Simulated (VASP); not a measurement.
# Fe (P6_3/mmc) in VASP: a series of runs

Runs on Fe. Level: PBEsol. Tasks: single point, relaxation of cell and atoms.

Everything below comes from runs of VASP 6.6.1. Logs are shortened: lines on timing, memory, paths and dates and some standing lists are left out, and cuts for length are marked.

### Step 1. The cell of the first run

It takes space group P6_3/mmc (No. 194, hexagonal). Conventional cell: a = 2.513 Å, b = 2.513 Å, c = 8.088 Å, α = 90.00°, β = 90.00°, γ = 120.00°. Fe (site symmetry -3m) has 12 Fe at 2.49 to 2.51 Å within 3.3 Å. Fe (site symmetry -6m2) has 12 Fe at 2.49 to 2.51 Å within 3.3 Å.

### Step 2. Single point, PBEsol (volume scaled by 1.12)

Input file INCAR:

```
SYSTEM = Fe
PREC = Accurate ; ENCUT = 520
EDIFF = 1E-6 ; ISMEAR = -1
SIGMA = 0.1 ; LREAL = .FALSE.
LASPH = .TRUE. ; NELM = 100
ALGO = Normal ; ISIF = 2
LWAVE = .FALSE. ; LCHARG = .FALSE.
GGA = PS ; NBANDS = 24
```

Input file KPOINTS:

```
Automatic mesh
0
G
  20 20 6
  0 0 0
```

Input file POSCAR:

```
Fe
1.0
    2.5126304728      0.0000000000      0.0000000000
   -1.2563152364      2.1760018198      0.0000000000
    0.0000000000      0.0000000000      8.0881304452
Fe
4
Direct
    0.0000000000      1.0000000000      0.0000000000
    0.0000000000      1.0000000000      0.5000000000
    0.3333333333      0.6666666667      0.2500000000
    0.6666666667      0.3333333333      0.7500000000
```

Potentials or basis: VASP PAW PBE potentials, release 64 (Fe).

On the command line:

```bash
$ cat potpaw_PBE.64/Fe/POTCAR > POTCAR
$ mpirun -np 1 vasp_std > vasp.out
```

OUTCAR:

```text
SYSTEM = Fe
   PREC = Accurate
   ENCUT = 520
   EDIFF = 1E-6
   ISMEAR = -1
   LREAL = .FALSE.
   LASPH = .TRUE.
   NELM = 100
   ISIF = 2
   GGA = PS

 ion  position               nearest neighbor table
   1  0.000  0.000  0.000-   3 2.49   4 2.49   4 2.49   3 2.49   4 2.49   3 2.49
   2  0.000  0.000  0.500-   3 2.49   4 2.49   4 2.49   3 2.49   4 2.49   3 2.49
   3  0.333  0.667  0.250-   1 2.49   2 2.49   1 2.49   2 2.49   1 2.49   2 2.49
   4  0.667  0.333  0.750-   1 2.49   2 2.49   1 2.49   2 2.49   1 2.49   2 2.49

  LATTYP: Found a hexagonal cell.
 ALAT       =     2.5126304728
 C/A-ratio  =     3.2189892357

  Lattice vectors:

 A1 = (   2.5126304728,   0.0000000000,   0.0000000000)
 A2 = (  -1.2563152364,   2.1760018198,   0.0000000000)
 A3 = (   0.0000000000,   0.0000000000,   8.0881304452)

Analysis of symmetry for initial positions (statically):
=====================================================================
 Subroutine PRICEL returns:
 Original cell was already a primitive cell.

 Routine SETGRP: Setting up the symmetry group for a
 hexagonal supercell.

 Subroutine GETGRP returns: Found 24 space group operations
 (whereof 12 operations were pure point group operations)
 out of a pool of 24 trial point group operations.

The static configuration has the point symmetry D_3d.
 The point group associated with its full space group is D_6h.

Analysis of symmetry for dynamics (positions and initial velocities):
=====================================================================
 Subroutine PRICEL returns:
 Original cell was already a primitive cell.

 Routine SETGRP: Setting up the symmetry group for a
 hexagonal supercell.

 Subroutine GETGRP returns: Found 24 space group operations
 (whereof 12 operations were pure point group operations)
 out of a pool of 24 trial point group operations.

The dynamic configuration has the point symmetry D_3d.
 The point group associated with its full space group is D_6h.

 Subroutine INISYM returns: Found 24 space group operations
 (whereof 12 operations are pure point group operations),
 and found     1 'primitive' translations

----------------------------------------------------------------------------------------

                                     Primitive cell

  volume of cell :      44.2218

  direct lattice vectors                    reciprocal lattice vectors
     2.512630473  0.000000000  0.000000000     0.397989283  0.229779220  0.000000000
    -1.256315236  2.176001820  0.000000000     0.000000000  0.459558439  0.000000000
     0.000000000  0.000000000  8.088130445     0.000000000  0.000000000  0.123637966

  length of vectors
     2.512630473  2.512630473  8.088130445     0.459558439  0.459558439  0.123637966

  position of ions in fractional coordinates (direct lattice)
     0.000000000  0.000000000  0.000000000
     0.000000000  0.000000000  0.500000000
     0.333333333  0.666666667  0.250000000
     0.666666667  0.333333333  0.750000000

  ion indices of the primitive-cell ions
   primitive index   ion index
                 1           1
                 2           2
                 3           3
                 4           4

----------------------------------------------------------------------------------------

 KPOINTS: Automatic mesh

Automatic generation of k-mesh.
 Grid dimensions read from file:
 generate k-points for:   20   20    6

 Generating k-lattice:

  Cartesian coordinates                     Fractional coordinates (reciprocal lattice)
     0.019899464  0.011488961  0.000000000     0.050000000 -0.000000000  0.000000000
     0.000000000  0.022977922  0.000000000     0.000000000  0.050000000  0.000000000
     0.000000000  0.000000000  0.020606328     0.000000000  0.000000000  0.166666667

  Length of vectors
     0.022977922  0.022977922  0.020606328

  Shift w.r.t. Gamma in fractional coordinates (k-lattice)
     0.000000000  0.000000000  0.000000000

 Subroutine IBZKPT returns following result:
 ===========================================

 Found    176 irreducible k-points:

 Following reciprocal coordinates:
            Coordinates               Weight
  0.000000  0.000000  0.000000      1.000000
  0.050000 -0.000000  0.000000      6.000000
  0.100000 -0.000000  0.000000      6.000000
  0.150000 -0.000000  0.000000      6.000000
  0.200000 -0.000000  0.000000      6.000000
  0.250000  0.000000  0.000000      6.000000
[... 16 lines left out ...]
  0.200000  0.100000  0.000000     12.000000
  0.250000  0.100000  0.000000     12.000000
 [... further k-points ...]
   k-points           NKPTS =    176   k-points in BZ     NKDIM =    176   number of bands    NBANDS=     24
   number of dos      NEDOS =    301   number of ions     NIONS =      4
   total plane-waves  NPLWV =  24000
   dimension x,y,z NGX =    20 NGY =   20 NGZ =   60
   dimension x,y,z NGXF=    40 NGYF=   40 NGZF=  120
   ions per type =               4
   NGX,Y,Z   is equivalent  to a cutoff of  13.23, 13.23, 12.33 a.u.
   NGXF,Y,Z  is equivalent  to a cutoff of  26.47, 26.47, 24.67 a.u.
 SYSTEM =  Fe
   PREC   = accura    normal or accurate (medium, high low for compatibility)
   ISTART =      0    job   : 0-new  1-cont  2-samecut
   ICHARG =      2    charge: 1-file 2-atom 10-const
   ISPIN  =      1    spin polarized calculation?
   LNONCOLLINEAR =      F non collinear calculations
   LSORBIT =      F    spin-orbit coupling
   LASPH  =      T    aspherical Exc in radial PAW
   ENCUT  =  520.0 eV  38.22 Ry    6.18 a.u.   4.67  4.67 15.04*2*pi/ulx,y,z
   NELM   =    100;   NELMIN=  2; NELMDL= -5     # of ELM steps
   EDIFF  = 0.1E-05   stopping-criterion for ELM
   LREAL  =      F    real-space projection
   EDIFFG = 0.1E-04   stopping-criterion for IOM
   NSW    =      0    number of steps for IOM
   IBRION =     -1    ionic relax: 0-MD 1-quasi-New 2-CG
   NFREE  =      0    steps in history (QN), initial steepest desc. (CG)
   ISIF   =      2    stress and relaxation
   ISYM   =      2    0-nonsym 1-usesym 2-fastsym
   POTIM  = 0.5000    time-step for ionic-motion
   TEBEG  =    0.0;   TEEND  =   0.0 temperature during run
   PSTRESS=    0.0 pullay stress
   NELECT =      32.0000    total number of electrons
   NUPDOWN=      -1.0000    fix difference up-down
   EMIN   =  10.00;   EMAX   =-10.00  energy-range for DOS
   EFERMI =   0.00;   METHOD = LEGACY
   ISMEAR =    -1;   SIGMA  =   0.10  broadening in eV -4-tet -1-fermi 0-gaus
   EFERMI_NEDOS =   21; number of points for ismear=-14 and -15
   IALGO  =     38    algorithm
   IMIX   =      4    mixing-type and parameters
     AMIX     =   0.40;   BMIX     =  1.00
     AMIX_MAG =   1.60;   BMIX_MAG =  1.00
  volume/ion in A,a.u.               =      11.06        74.61
  Fermi-wavevector in a.u.,A,eV,Ry     =   1.469759  2.777442 29.391193  2.160192
  Thomas-Fermi vector in A             =   2.585098
   LORBIT       =      0    0 simple, 1 ext, 2 COOP (PROOUT), +10 PAW based schemes
   GGA     = PS    functional components
   LHFCALC =     F    Hartree Fock is set to
   AEXX    =    0.0000 exact exchange contribution
   IVDW    =     0    specifies the selected vdW correction
   LEPSILON=     F    determine dielectric tensor
   LRPA    =     F    only Hartree local field effects (RPA)
 non-spin polarized calculation
  energy-cutoff  :      520.00
  volume of cell :       44.22
 maximum number of plane-waves:      1207
 NGX is ok and might be reduce to    20
   NGX =  9   NGY =  9   NGZ = 31

 number of electron      31.9999997 magnetization

 Free energy of the ion-electron system (eV)
  ---------------------------------------------------
  ext. energy  EPLUGINS =         0.00000000
  ---------------------------------------------------
  free energy    TOTEN  =       -35.14714580 eV

  energy without entropy =      -34.89740969  energy(sigma->0) =      -35.02227774

 E-fermi :   5.8424     XC(G=0): -13.4804

 val. band max:        5.8394834969   @ k =   0.0500   0.0500   0.1667
 cond. band min:       5.8433963920   @ k =   0.2500   0.2500   0.0000
 fundamental gap:      0.0039128952
 Fermi energy:         5.8423666283

 k-point     1 :       0.0000    0.0000    0.0000
  band No.  band energies     occupation
      1      -2.6303      2.00000
      2      -0.3631      2.00000
      3      -0.3558      2.00000
      4       1.3714      2.00000
      5       3.9250      2.00000
      6       3.9273      2.00000
[... 16 lines left out ...]
     23       6.6371      0.00071
     24       6.6371      0.00071

 k-point     2 :       0.0500   -0.0000    0.0000
  band No.  band energies     occupation
      1      -2.5419      2.00000
      2      -0.2869      2.00000
      3      -0.2799      2.00000
      4       1.4324      2.00000
      5       3.8494      2.00000
      6       3.8918      2.00000
[... 16 lines left out ...]
     23       6.6433      0.00066
     24       7.2395      0.00000

 k-point     3 :       0.1000   -0.0000    0.0000
  band No.  band energies     occupation
      1      -2.2800      2.00000
      2      -0.0656      2.00000
      3      -0.0595      2.00000
      4       1.6065      2.00000
      5       3.6771      2.00000
      6       3.7976      2.00000
[... 16 lines left out ...]
     23       6.6611      0.00056
     24       8.1148      0.00000
[... 514 lines left out ...]
 k-point    23 :       0.2000    0.1000    0.0000
  band No.  band energies     occupation
      1      -0.3858      2.00000
      2       1.2458      2.00000
      3       1.2469      2.00000
      4       2.4852      2.00000
      5       3.0827      2.00000
      6       3.1707      2.00000
[... 16 lines left out ...]
     23       7.1032      0.00001
     24      11.5121      0.00000

 k-point    24 :       0.2500    0.1000    0.0000
  band No.  band energies     occupation
      1       0.3279      2.00000
      2       1.5108      2.00000
      3       1.5230      2.00000
      4       2.4969      2.00000
      5       2.8796      2.00000
      6       3.2045      2.00000
[... 16 lines left out ...]
     23       7.3385      0.00000
     24      12.5946      0.00000

 [... further k-points ...]

------------------------ aborting loop because EDIFF is reached ----------------------------------------

  FORCE on cell =-STRESS in cart. coord.  units (eV):
  Direction    XX          YY          ZZ          XY          YZ          ZX
  --------------------------------------------------------------------------------------
  -------------------------------------------------------------------------------------
  Total       -7.6423567     -7.6423567     -7.8007087      0.0000000      0.0000000      0.0000000
  in kB     -276.8865535   -276.8865535   -282.6237279      0.0000000      0.0000000      0.0000000
  external PRESSURE =    -278.7989450 kB  Pullay stress =       0.0000000 kB

 VOLUME and BASIS-vectors are now :
 -----------------------------------------------------------------------------
  energy-cutoff  :      520.00
  volume of cell :       44.22
      direct lattice vectors                 reciprocal lattice vectors
     2.512630473  0.000000000  0.000000000     0.397989283  0.229779220  0.000000000
    -1.256315236  2.176001820  0.000000000     0.000000000  0.459558439  0.000000000
     0.000000000  0.000000000  8.088130445     0.000000000  0.000000000  0.123637966

 POSITION                                       TOTAL-FORCE (eV/Angst)
 -----------------------------------------------------------------------------------
      0.00000      0.00000      0.00000         0.000000      0.000000      0.000000
      0.00000      0.00000      4.04407        -0.000000      0.000000      0.000000
     -0.00000      1.45067      2.02203         0.000000      0.000000      0.000000
      1.25632      0.72533      6.06610        -0.000000      0.000000      0.000000
 -----------------------------------------------------------------------------------
    total drift:                                0.000000     -0.000000      0.000000

  FREE ENERGIE OF THE ION-ELECTRON SYSTEM (eV)
  ---------------------------------------------------
  free  energy   TOTEN  =       -35.1471457961 eV

  energy  without entropy=      -34.8974096878  energy(sigma->0) =      -35.02227774
```

It took 69 s on 1 thread of Intel Xeon 6975P-C (Granite Rapids), shared host; peak memory 0.26 GiB.

What came out:

* Free energy: -35.1471 eV
* Pressure: -27.9 GPa
* Band gap on the k mesh: zero (band 16 reaches 6.67 eV, above the bottom of band 17 at 5.16 eV)

Levels at points of the mesh, in eV from the Fermi level:
```tsv
k point	band 14	band 15	band 16	band 17	band 18	band 19
(0.00, 0.00, 0.00)	-1.18	-1.18	-0.41	-0.41	-0.01	-0.01
(0.50, 0.00, 0.00)	0.80	0.81	0.82	0.89	0.89	0.99
(0.00, 0.00, 0.50)	-1.35	-1.12	-1.12	-0.20	-0.20	-0.20
(0.50, 0.00, 0.50)	-0.38	0.46	0.46	0.83	0.83	0.97
```

Caveat: the cell differs from its parent crystal (volume scaled by 1.12); the PAW data sets were made with another functional, which shifts forces and pressure a little; the run has no spin polarisation. Spin polarisation is off, so any magnetic state and its effect on volume and gap are missing.

### Step 3. Relaxation of cell and atoms, PBEsol

This run uses another cell than the first one, of 11.78 Å³/atom, 1.065 times its volume.

Input file INCAR:

```
SYSTEM = Fe
ALGO = Normal ; EDIFF = 1E-7
EDIFFG = -0.01 ; ENCUT = 600
GGA = PS ; IBRION = 2
ISIF = 3 ; ISMEAR = -1
LASPH = .True. ; LCHARG = .False.
LREAL = .False. ; LWAVE = .False.
NELM = 80 ; NSW = 80
PREC = Accurate ; SIGMA = 0.1
```

Input file KPOINTS:

```
k-points
0
Gamma
  14 14 4
  0 0 0
```

Input file POSCAR:

```
Fe
1.0
    2.5537576109      0.0000000000      0.0000000000
   -1.2768788055      2.2116189662      0.0000000000
    0.0000000000      0.0000000000      8.3405723573
Fe
4
Direct
    0.0000000000      0.0000000000      0.0000000000
    0.0000000000      0.0000000000      0.5000000000
    0.3333333333      0.6666666667      0.2500000000
    0.6666666667      0.3333333333      0.7500000000
```

Potentials or basis: VASP PAW PBE potentials, release 64 (Fe).

On the command line:

```bash
$ cat potpaw_PBE.64/Fe/POTCAR > POTCAR
$ mpirun -np 1 vasp_std > vasp.out
```

It took 3.7 min on 1 thread of Intel Xeon 6975P-C (Granite Rapids), shared host; peak memory 0.22 GiB.

Results (log left out):

| Item | Value |
| --- | --- |
| Free energy | -35.6130 eV |
| Relaxed volume | 9.85 Å³/atom |
| Relaxed cell | a = 2.418 Å, b = 2.418 Å, c = 7.783 Å, α = 90.00°, β = 90.00°, γ = 120.00° |
| Space group after relaxing (to 0.05 Å) | P6_3/mmc (No. 194) |
| Energy gained by relaxing | 266.6 meV/atom |
| Ionic steps | 7 |
| Pressure after relaxing | 0.1 GPa |

Step by step:
| step | energy change (eV) | largest force (eV/Å) | pressure (GPa) | volume (Å³) |
| --- | --- | --- | --- | --- |
| 1 | 0.0000 | 0.0000 | -37.22 | 47.11 |
| 2 | 1.8916 | 0.0000 | 138.13 | 30.81 |
| 3 | -1.0590 | 0.0000 | -3.57 | 39.88 |
| 4 | -1.0640 | 0.0000 | -1.06 | 39.55 |
| 5 | -1.0645 | 0.0000 | 0.13 | 39.41 |
| 6 | -1.0663 | 0.0000 | 0.07 | 39.42 |
| 7 | -1.0665 | 0.0000 | 0.06 | 39.42 |

Final structure:
```
Fe
1.0
     2.41813    0.00000    0.00000
    -1.20907    2.09417    0.00000
     0.00000    0.00000    7.78343
Fe
4
Direct
  0.00000 0.00000 0.00000
  0.00000 0.00000 0.50000
  0.33333 0.66667 0.25000
  0.66667 0.33333 0.75000
```

Levels at points of the mesh, in eV from the Fermi level:
| k point | band 12 | band 13 | band 14 | band 15 | band 16 | band 17 | band 18 | band 19 | band 20 |
| --- | --- | --- | --- | --- | --- | --- | --- | --- | --- |
| (0.00, 0.00, 0.00) | -1.47 | -1.47 | -1.39 | -1.39 | -0.49 | -0.49 | -0.02 | -0.02 | 0.30 |
| (0.50, 0.00, 0.00) | -0.61 | -0.58 | 0.86 | 0.97 | 0.98 | 1.06 | 1.07 | 1.18 | 1.22 |
| (0.00, 0.00, 0.50) | -1.60 | -1.60 | -1.60 | -1.25 | -1.25 | -0.23 | -0.23 | -0.23 | -0.23 |
| (0.50, 0.00, 0.50) | -1.07 | -0.43 | -0.43 | 0.55 | 0.55 | 1.00 | 1.00 | 1.17 | 1.17 |

Caveat: the volume moved by over 15 % at a fixed basis, so the end points are rough; the bands computed are all filled at some k points, so no gap is given; the PAW data sets were made with another functional, which shifts forces and pressure a little; the run has no spin polarisation. Spin polarisation is off, so any magnetic state and its effect on volume and gap are missing.

(Part 1 of 2 ends here.)

Follow-up:

There is a warning in the output of one of the VASP runs behind these results (Fe, PBEsol, 14×14×4 mesh):

```
Your highest band is occupied at some k-points! Unless you are
performing a calculation for an insulator or semiconductor, without
unoccupied bands, you have included TOO FEW BANDS!! Please increase
the parameter NBANDS in file INCAR to ensure that the highest band
is unoccupied at all k-points. It is always recommended to include
a few unoccupied bands to accelerate the convergence of
molecular-dynamics runs (even for insulators or semiconductors),
since the presence of unoccupied bands improves wavefunction
prediction and helps to suppress 'band-crossings'.
```

With 20 bands the highest one wasn't always empty. A run without an empty band can't tell whether further states should be occupied, and if they should, its results are off.

So the calculation was run again with this line in the INCAR, and nothing else changed:

```
NBANDS = 28
```

The warning no longer appears.

|  | first run | second run |
| --- | --- | --- |
| energy per atom, σ → 0 (eV) | -8.8767 | -8.8766 |
| relaxed volume per atom (Å³) | 9.85 | 9.85 |
| relaxed length of the first cell vector (Å) | 2.418 | 2.418 |
| relaxed length of the third cell vector (Å) | 7.783 | 7.784 |

Here the values hardly move, which could only be known by checking.

Both runs used VASP 6.6.1, the later one in a build with local bug fixes. The second took 259 s on one core of an Intel Xeon 6975P-C, on a shared host.
